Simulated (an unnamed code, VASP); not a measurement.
**HfS2: VASP beside the unnamed code**

Wanted: the spread between two codes on one cell, functional and k mesh.

Calculated with the unnamed code; plane waves, with VASP 6.6.1 beside it; G0W0 gap at PBE.

## Step 1: The structure

The structure is trigonal, space group P-3m1 (No. 164). Conventional cell: a = 3.565 Å, b = 3.565 Å, c = 5.932 Å, α = 90.00°, β = 90.00°, γ = 120.00°. Hf has 6 S at 2.50 Å nearest. Nearest to S lie 3 Hf at 2.50 Å. Farther neighbours and most contacts between anions are not listed.

## Step 2: VASP: G0W0 gap, PBE

Quasiparticle shifts depend on high empty states and on the cores, so they are the hardest test of two PAW sets.

Lines of VASP's logs that name or quote its potential files are left out.

The run reads the wave functions of an earlier VASP run, which isn't shown here.

File INCAR:

```
SYSTEM = HfS2
PREC = Accurate
ENCUT = 330
ISMEAR = 0
SIGMA = 0.01
LREAL = .FALSE.
GGA = PE
NBANDS = 296
LASPH = .TRUE.
ALGO = EVGW0
NELMGW = 1
ENCUTGW = 150
NOMEGA = 48
PRECFOCK = Fast
NBANDSGW = 24
LWAVE = .FALSE.
LCHARG = .FALSE.
```

File POSCAR:

```
HfS2
1.0
    3.5653644711      0.0000000000      0.0000000000
   -1.7826822356      3.0876962057      0.0000000000
    0.0000000000      0.0000000000      5.9319448761
Hf S
1 2
Direct
    0.0000000000      0.0000000000      0.0000000000
    0.3333333333      0.6666666667      0.2388795108
    0.6666666667      0.3333333333      0.7611204892
```

File KPOINTS:

```
Automatic mesh
0
Gamma
6 6 4
0 0 0
```

Potentials, in the order of the species: Hf_sv_GW and S_GW (PBE family, release 64).

Command:

```sh
$ mpirun -np 8 vasp_std
```

Numbers of over 12 decimals in the logs are rounded to 6 here.

The program printed:

```text
[banner, memory and clock lines left out]
running    8 mpi-ranks, on    1 nodes
 distrk:  each k-point on    8 cores,    1 groups
 distr:  one band on    1 cores,    8 groups

 POSCAR found type information on POSCAR HfS
 POSCAR found :  2 types and       3 ions
|                                                                             |
|           W    W    AA    RRRRR   N    N  II  N    N   GGGG   !!!           |
|           W    W   A  A   R    R  NN   N  II  NN   N  G    G  !!!           |
|           W    W  A    A  R    R  N N  N  II  N N  N  G       !!!           |
|           W WW W  AAAAAA  RRRRR   N  N N  II  N  N N  G  GGG   !            |
|           WW  WW  A    A  R   R   N   NN  II  N   NN  G    G                |
|           W    W  A    A  R    R  N    N  II  N    N   GGGG   !!!           |
|                                                                             |
|     For optimal performance we recommend to set                             |
|       NCORE = 2 up to number-of-cores-per-socket                            |
|     NCORE specifies how many cores store one orbital (NPAR=cpu/NCORE).      |
|     This setting can greatly improve the performance of VASP for DFT.       |
|     The default, NCORE=1 might be grossly inefficient on modern             |
|     multi-core architectures or massively parallel machines. Do your [...]  |
|     Unfortunately you need to use the default for GW and RPA                |
|     calculations (for HF NCORE is supported but not extensively tested      |
|     yet).                                                                   |
|                                                                             |

|                                                                             |
|           W    W    AA    RRRRR   N    N  II  N    N   GGGG   !!!           |
|           W    W   A  A   R    R  NN   N  II  NN   N  G    G  !!!           |
|           W    W  A    A  R    R  N N  N  II  N N  N  G       !!!           |
|           W WW W  AAAAAA  RRRRR   N  N N  II  N  N N  G  GGG   !            |
|           WW  WW  A    A  R   R   N   NN  II  N   NN  G    G                |
|           W    W  A    A  R    R  N    N  II  N    N   GGGG   !!!           |
|                                                                             |
|     The default for ENCUTGWSOFT is different in this version of VASP.       |
|     please manually set ENCUTGWSOFT =150 in the INCAR file.                 |
|                                                                             |

 LDA part: xc-table for (Slater+PW92), standard interpolation
 found WAVECAR, reading the header
 POSCAR, INCAR and KPOINTS ok, starting setup
 FFT: planning ... GRIDC
 FFT: planning ... GRID_SOFT
 FFT: planning ... GRID
 reading WAVECAR
 the WAVECAR file was read successfully
 initial charge from wavefunction

 The Fermi energy was updated, please check that it is located mid-gap
 values below the HOMO (VB) or above the LUMO (CB) will cause erroneous energies
 E-fermi :   5.3172

 calculate exact exchange contribution
 the WAVEDER file was read successfully
|                                                                             |
|           W    W    AA    RRRRR   N    N  II  N    N   GGGG   !!!           |
|           W    W   A  A   R    R  NN   N  II  NN   N  G    G  !!!           |
|           W    W  A    A  R    R  N N  N  II  N N  N  G       !!!           |
|           W WW W  AAAAAA  RRRRR   N  N N  II  N  N N  G  GGG   !            |
|           WW  WW  A    A  R   R   N   NN  II  N   NN  G    G                |
|           W    W  A    A  R    R  N    N  II  N    N   GGGG   !!!           |
|                                                                             |
|     Automatic setting of frequency mesh for GW failed. Frequency mesh       |
|     properly not suitable for determining QP energies. Consider             |
|     increasing number of kpoints.                                           |
|                                                                             |

energies w=
    0.000    0.000    0.928    0.000    1.852    0.000    2.769    0.000
    3.675    0.000    4.568    0.000    5.446    0.000    6.309    0.000
    7.155    0.000    7.985    0.000    8.801    0.000    9.603    0.000
   10.394    0.000   11.175    0.000   11.950    0.000   12.721    0.000
   13.491    0.000   14.263    0.000   15.041    0.000   15.828    0.000
   16.628    0.000   17.446    0.000   18.288    0.000   19.157    0.000
   20.062    0.000   21.008    0.000   22.004    0.000   23.060    0.000
   24.189    0.000   25.404    0.000   26.721    0.000   28.163    0.000
   29.754    0.000   31.529    0.000   33.531    0.000   35.813    0.000
   38.453    0.000   41.548    0.000   45.241    0.000   49.732    0.000
   55.322    0.000   62.478    0.000   71.965    0.000   85.133    0.000
  104.608    0.000  136.255    0.000  196.419    0.000  354.264    0.000
 responsefunction array rank=     288
 LDA part: xc-table for (Slater+PW92), standard interpolation

 allocating   6 responsefunctions rank=   288
 shmem allocating  48 responsefunctions rank=   288
 response function shared by NCSHMEM nodes    1
 Doing            6  frequencies on each core in blocks of           48
NQ=   1    0.0000    0.0000    0.0000,
|.........|.........|.........|.........|.........|.........|.........|.........
 performed       1322000 updates of chi_q(r,r)
 total number of BLAS operations        871.46 Gflops
NQ=   2    0.1667    0.0000    0.0000,
|.........|.........|.........|.........|.........|.........|.........|.........
 performed       3923000 updates of chi_q(r,r)
 total number of BLAS operations       2411.05 Gflops
NQ=   3    0.3333   -0.0000    0.0000,
|.........|.........|.........|.........|.........|.........|.........|.........
 performed       6524000 updates of chi_q(r,r)
 total number of BLAS operations       3883.46 Gflops
NQ=   4    0.5000    0.0000    0.0000,
|.........|.........|.........|.........|.........|.........|.........|.........
 performed       8372000 updates of chi_q(r,r)
 total number of BLAS operations       4898.40 Gflops
NQ=   5    0.1667    0.1667    0.0000,
|.........|.........|.........|.........|.........|.........|.........|.........
 performed      10973000 updates of chi_q(r,r)
 total number of BLAS operations       6472.14 Gflops
NQ=   6    0.3333    0.1667    0.0000,
|.........|.........|.........|.........|.........|.........|.........|.........
 performed      14000000 updates of chi_q(r,r)
 total number of BLAS operations       8264.00 Gflops
NQ=   7    0.3333    0.3333    0.0000,
|.........|.........|.........|.........|.........|.........|.........|.........
 performed      15606000 updates of chi_q(r,r)
 total number of BLAS operations       9201.00 Gflops
NQ=   8    0.0000    0.0000    0.2500,
|.........|.........|.........|.........|.........|.........|.........|.........
 performed      17212000 updates of chi_q(r,r)
 total number of BLAS operations      10223.15 Gflops
NQ=   9    0.1667    0.0000    0.2500,
|.........|.........|.........|.........|.........|.........|.........|.........
 performed      19813000 updates of chi_q(r,r)
 total number of BLAS operations      11796.88 Gflops
NQ=  10    0.0000    0.1667    0.2500,
|.........|.........|.........|.........|.........|.........|.........|.........
 performed      22385000 updates of chi_q(r,r)
 total number of BLAS operations      13353.43 Gflops
NQ=  11    0.3333   -0.0000    0.2500,
|.........|.........|.........|.........|.........|.........|.........|.........
 performed      24986000 updates of chi_q(r,r)
 total number of BLAS operations      14904.35 Gflops
NQ=  12    0.0000    0.3333    0.2500,
|.........|.........|.........|.........|.........|.........|.........|.........
 performed      27558000 updates of chi_q(r,r)
 total number of BLAS operations      16438.34 Gflops
NQ=  13    0.5000    0.0000    0.2500,
|.........|.........|.........|.........|.........|.........|.........|.........
 performed      30159000 updates of chi_q(r,r)
 total number of BLAS operations      17932.98 Gflops
NQ=  14    0.1667    0.1667    0.2500,
|.........|.........|.........|.........|.........|.........|.........|.........
 performed      33186000 updates of chi_q(r,r)
 total number of BLAS operations      19791.33 Gflops
NQ=  15    0.3333    0.1667    0.2500,
|.........|.........|.........|.........|.........|.........|.........|.........
 performed      36213000 updates of chi_q(r,r)
 total number of BLAS operations      21530.88 Gflops
NQ=  16   -0.1667    0.5000    0.2500,
|.........|.........|.........|.........|.........|.........|.........|.........
 performed      39240000 updates of chi_q(r,r)
 total number of BLAS operations      23270.43 Gflops
NQ=  17    0.3333    0.3333    0.2500,
|.........|.........|.........|.........|.........|.........|.........|.........
 performed      41017000 updates of chi_q(r,r)
 total number of BLAS operations      24330.03 Gflops
NQ=  18    0.0000    0.0000    0.5000,
|.........|.........|.........|.........|.........|.........|.........|.........
 performed      42339000 updates of chi_q(r,r)
 total number of BLAS operations      25207.57 Gflops
NQ=  19    0.1667    0.0000    0.5000,
|.........|.........|.........|.........|.........|.........|.........|.........
 performed      44940000 updates of chi_q(r,r)
 total number of BLAS operations      26792.77 Gflops
NQ=  20    0.3333   -0.0000    0.5000,
|.........|.........|.........|.........|.........|.........|.........|.........
 performed      47541000 updates of chi_q(r,r)
 total number of BLAS operations      28355.08 Gflops
NQ=  21    0.5000    0.0000    0.5000,
|.........|.........|.........|.........|.........|.........|.........|.........
 performed      49389000 updates of chi_q(r,r)
 total number of BLAS operations      29417.04 Gflops
NQ=  22    0.1667    0.1667    0.5000,
|.........|.........|.........|.........|.........|.........|.........|.........
 performed      51990000 updates of chi_q(r,r)
 total number of BLAS operations      31025.30 Gflops
NQ=  23    0.3333    0.1667    0.5000,
|.........|.........|.........|.........|.........|.........|.........|.........
 performed      55017000 updates of chi_q(r,r)
 total number of BLAS operations      32790.91 Gflops
NQ=  24    0.3333    0.3333    0.5000,
|.........|.........|.........|.........|.........|.........|.........|.........
 performed      56623000 updates of chi_q(r,r)
 total number of BLAS operations      33646.47 Gflops
 resolving degeneracies of screened two electron integrals

 calculate QP shifts <psi_nk| G(iteration)W_0 |psi_nk>: iteration 1
 entering main loop
```

Parts of OUTCAR (step 2):

```text
ion  position               nearest neighbor table
   1  0.000  0.000  0.000-   2 2.50   3 2.50   3 2.50   2 2.50   3 2.50   2 2.50
   2  0.333  0.667  0.239-   1 2.50   1 2.50   1 2.50
   3  0.667  0.333  0.761-   1 2.50   1 2.50   1 2.50

  LATTYP: Found a hexagonal cell.
 ALAT       =     3.5653644711
 C/A-ratio  =     1.6637695597

 Subroutine GETGRP returns: Found 12 space group operations
 (whereof 12 operations were pure point group operations)

The static configuration has the point symmetry D_3d.

 Found     24 irreducible k-points:

   k-points           NKPTS =     24   k-points in BZ     NKDIM =    144   number of bands    NBANDS=    296

   dimension x,y,z NGX =    24 NGY =   24 NGZ =   36
   dimension x,y,z NGXF=    48 NGYF=   48 NGZF=   72

   ENCUT  =  330.0 eV  24.25 Ry    4.92 a.u.   5.28  5.28  8.79*2*pi/ulx,y,z

   NELECT =      24.0000    total number of electrons

  energy-cutoff  :      330.00
  volume of cell :       65.30
      direct lattice vectors                 reciprocal lattice vectors
     3.565364471  0.000000000  0.000000000     0.280476234  0.161933029  0.000000000
    -1.782682236  3.087696206  0.000000000     0.000000000  0.323866059  0.000000000
     0.000000000  0.000000000  5.931944876     0.000000000  0.000000000  0.168578775

 k-points in reciprocal lattice and weights: Automatic mesh
   0.00000000  0.00000000  0.00000000       0.007
   0.16666667  0.00000000  0.00000000       0.042
   0.33333333 -0.00000000  0.00000000       0.042
   0.50000000  0.00000000  0.00000000       0.021
   0.16666667  0.16666667  0.00000000       0.042
   0.33333333  0.16666667  0.00000000       0.083
   0.33333333  0.33333333  0.00000000       0.014
   0.00000000  0.00000000  0.25000000       0.014
   0.16666667  0.00000000  0.25000000       0.042
[...]
0.33333333  0.16666667  0.50000000       0.083
   0.33333333  0.33333333  0.50000000       0.014

 E-fermi :   5.3172

 QP shifts <psi_nk| G(iteration)W_0 |psi_nk>: iteration 1
 for sc-GW calculations column KS-energies equals QP-energies in previous step
 and V_xc(KS)=  KS-energies - (<T + V_ion + V_H > + <T+V_H+V_ion>^1  + <V_x>^1)
 k-point   1 :       0.0000    0.0000    0.0000
  band No.  KS-energies  QP-energies   sigma(KS)   V_xc(KS)     V^pw_x(r,r')   Z            occupation Imag(sigma)
    ...
      9       1.8834       1.1193     -14.4631     -13.4481     -16.7437       0.7529       2.0000       0.4046
     10       4.7174       3.9799     -14.4253     -13.4552     -15.8456       0.7603       2.0000       0.2494
     11       4.7898       4.0772     -14.7405     -13.8090     -16.0462       0.7651       2.0000       0.2267
     12       4.7898       4.0772     -14.7405     -13.8090     -16.0462       0.7651       2.0000       0.2267
     13       6.8053       7.3908     -12.2831     -13.0364      -7.9385       0.7773       0.0000      -0.3149
     14       6.8053       7.3908     -12.2831     -13.0364      -7.9385       0.7773       0.0000      -0.3149
     15       7.4825       8.0161     -11.8190     -12.5103      -7.3090       0.7719       0.0000      -0.3626
     16      10.5112      11.2210     -12.8422     -13.7588      -8.4636       0.7743       0.0000      -0.3656
    ...

 k-point   2 :       0.1667    0.0000    0.0000
  band No.  KS-energies  QP-energies   sigma(KS)   V_xc(KS)     V^pw_x(r,r')   Z            occupation Imag(sigma)
    ...
      9       2.0545       1.2864     -14.5339     -13.5136     -16.7928       0.7528       2.0000       0.3942
     10       3.1198       2.3309     -13.9877     -12.9523     -15.6874       0.7619       2.0000       0.3078
     11       4.1248       3.4239     -14.3710     -13.4561     -15.7061       0.7661       2.0000       0.2424
     12       4.7298       4.0106     -14.4956     -13.5487     -15.9570       0.7595       2.0000       0.2505
     13       6.7039       7.2041     -12.0099     -12.6516      -7.8480       0.7795       0.0000      -0.3001
     14       7.6359       8.2159     -12.6073     -13.3568      -8.0923       0.7738       0.0000      -0.3580
     15       7.9591       8.5105     -12.0371     -12.7498      -7.4713       0.7737       0.0000      -0.3786
     16      10.0384      10.6323     -11.9154     -12.6709      -7.5746       0.7861       0.0000      -0.3353
    ...

 k-point   3 :       0.3333   -0.0000    0.0000
  band No.  KS-energies  QP-energies   sigma(KS)   V_xc(KS)     V^pw_x(r,r')   Z            occupation Imag(sigma)
    ...
      9       1.6035       0.6661     -13.5640     -12.3249     -16.1106       0.7565       2.0000       0.4703
     10       2.2360       1.4691     -14.5720     -13.5529     -16.8247       0.7526       2.0000       0.3879
     11       3.5718       2.7855     -14.3070     -13.2742     -16.0113       0.7613       2.0000       0.2858
     12       3.7501       2.9896     -13.9256     -12.9209     -15.6353       0.7570       2.0000       0.2988
     13       6.2262       6.6381     -11.8052     -12.3341      -7.9543       0.7789       0.0000      -0.2655
     14       8.5826       9.2637     -12.7785     -13.6649      -7.7254       0.7685       0.0000      -0.4375
     15       8.8562       9.4858     -12.4685     -13.2864      -7.4513       0.7699       0.0000      -0.4517
     16      11.0272      11.6529     -12.1975     -12.9943      -7.5534       0.7853       0.0000      -0.3976
    ...

 k-point   4 :       0.5000    0.0000    0.0000
  band No.  KS-energies  QP-energies   sigma(KS)   V_xc(KS)     V^pw_x(r,r')   Z            occupation Imag(sigma)
    ...
      9       2.1785       1.3974     -13.5356     -12.4995     -15.6736       0.7539       2.0000       0.4096
     10       2.1971       1.4312     -14.5108     -13.4918     -16.7844       0.7517       2.0000       0.3932
     11       2.8744       1.9891     -13.5849     -12.4111     -15.7355       0.7542       2.0000       0.3754
     12       3.5247       2.6979     -14.3660     -13.2775     -16.2138       0.7596       2.0000       0.2970
     13       6.0429       6.4259     -11.8125     -12.3037      -8.0979       0.7798       0.0000      -0.2507
     14       9.0647       9.8282     -13.1967     -14.1963      -7.8254       0.7638       0.0000      -0.4829
     15       9.1206       9.7550     -12.7482     -13.5742      -7.4886       0.7680       0.0000      -0.4631
     16      11.2770      11.7059     -10.8414     -11.3868      -5.9800       0.7864       0.0000      -0.4669
    ...

[... 4 further parts left out ...]
```

## Going back to the frequency grid

One thing was left open. The log of VASP's run of step 2 says:

```text
 -----------------------------------------------------------------------------
|                                                                             |
|           W    W    AA    RRRRR   N    N  II  N    N   GGGG   !!!           |
|           W    W   A  A   R    R  NN   N  II  NN   N  G    G  !!!           |
|           W    W  A    A  R    R  N N  N  II  N N  N  G       !!!           |
|           W WW W  AAAAAA  RRRRR   N  N N  II  N  N N  G  GGG   !            |
|           WW  WW  A    A  R   R   N   NN  II  N   NN  G    G                |
|           W    W  A    A  R    R  N    N  II  N    N   GGGG   !!!           |
|                                                                             |
|     Automatic setting of frequency mesh for GW failed. Frequency mesh       |
|     properly not suitable for determining QP energies. Consider             |
|     increasing number of kpoints.                                           |
|                                                                             |
 -----------------------------------------------------------------------------
```

The input set NOMEGA = 48 and nothing else about the grid, which reaches 354 eV with a spacing of 0.79 eV near 10 eV. Its first step, 0.93 eV, is too large beside a starting gap of 1.05 eV. The warning suggests more k points, but the grid itself can be refined on the same mesh. A coarse grid also brings a wide broadening, because the default CSHIFT goes as OMEGAMAX/NOMEGA, and that shifts the quasiparticle levels.

The cure is more frequencies, with the end of the grid's dense part (OMEGAMAX) set by hand. CSHIFT is fixed as well, or the broadening would change with every grid. After a fresh ground state and empty bands, the GW step runs with these changes:

```diff
-NOMEGA = 48
+NOMEGA = 384
+KPAR = 2
+MAXMEM = 1400
+OMEGAMAX = 30
+CSHIFT = 0.2
```

MAXMEM only caps each rank's memory and KPAR shares the k points among the ranks. One finer run alone wouldn't show convergence, so it is part of a series:

| run | NOMEGA | OMEGAMAX (eV) | CSHIFT (eV) | spacing near 10 eV (eV) | grid warning | gap (eV) |
| --- | --- | --- | --- | --- | --- | --- |
| first run | 48 | default | default | 0.79 | yes | 2.170 |
| the same again | 48 | default | default | 0.79 | yes | 2.170 |
| test | 192 | 30 | 0.4 | 0.31 | no | 1.990 |
| test | 192 | 30 | 0.2 | 0.31 | no | 1.970 |
| rerun | 384 | 30 | 0.2 | 0.15 | no | 1.968 |

Doubling the grid from 192 to 384 points moves the gap by 2 meV, and the warning is gone. Halving the broadening from 0.4 to 0.2 eV moves it by 20 meV. So the frequency integration is now good to about 0.02 eV. The first run was on 8 MPI ranks of AMD EPYC 9R45 (Zen 5), shared host. The new runs used another build of VASP 6.6.1, on 16 MPI ranks of AMD EPYC (Zen 4) in a virtual machine, shared host.

The quasiparticle gap on this mesh is 1.97 eV, not 2.17 eV: the first grid put it 0.20 eV (10 %) too high. The smallest direct gap goes from 3.09 to 2.86 eV. Anything else that rests on VASP's first quasiparticle levels still carries the first grid's error. Convergence in the bands, the response cutoff and the k mesh is a separate matter, which this test doesn't settle.

(Part 1 of 2 ends here.)

[Lines on the potential files, build, host, timing and source positions are cut from VASP's logs without a mark.]

[Logs are printed without paths, hosts, clocks, repeated set-up lines and the standing remarks that a program may print on its own settings, such as how far it seeks lower states.]

[Hosts, paths, dates, database ids (printed as entryN), source tags and the programs' standing remarks are cut or masked in the printed files.]
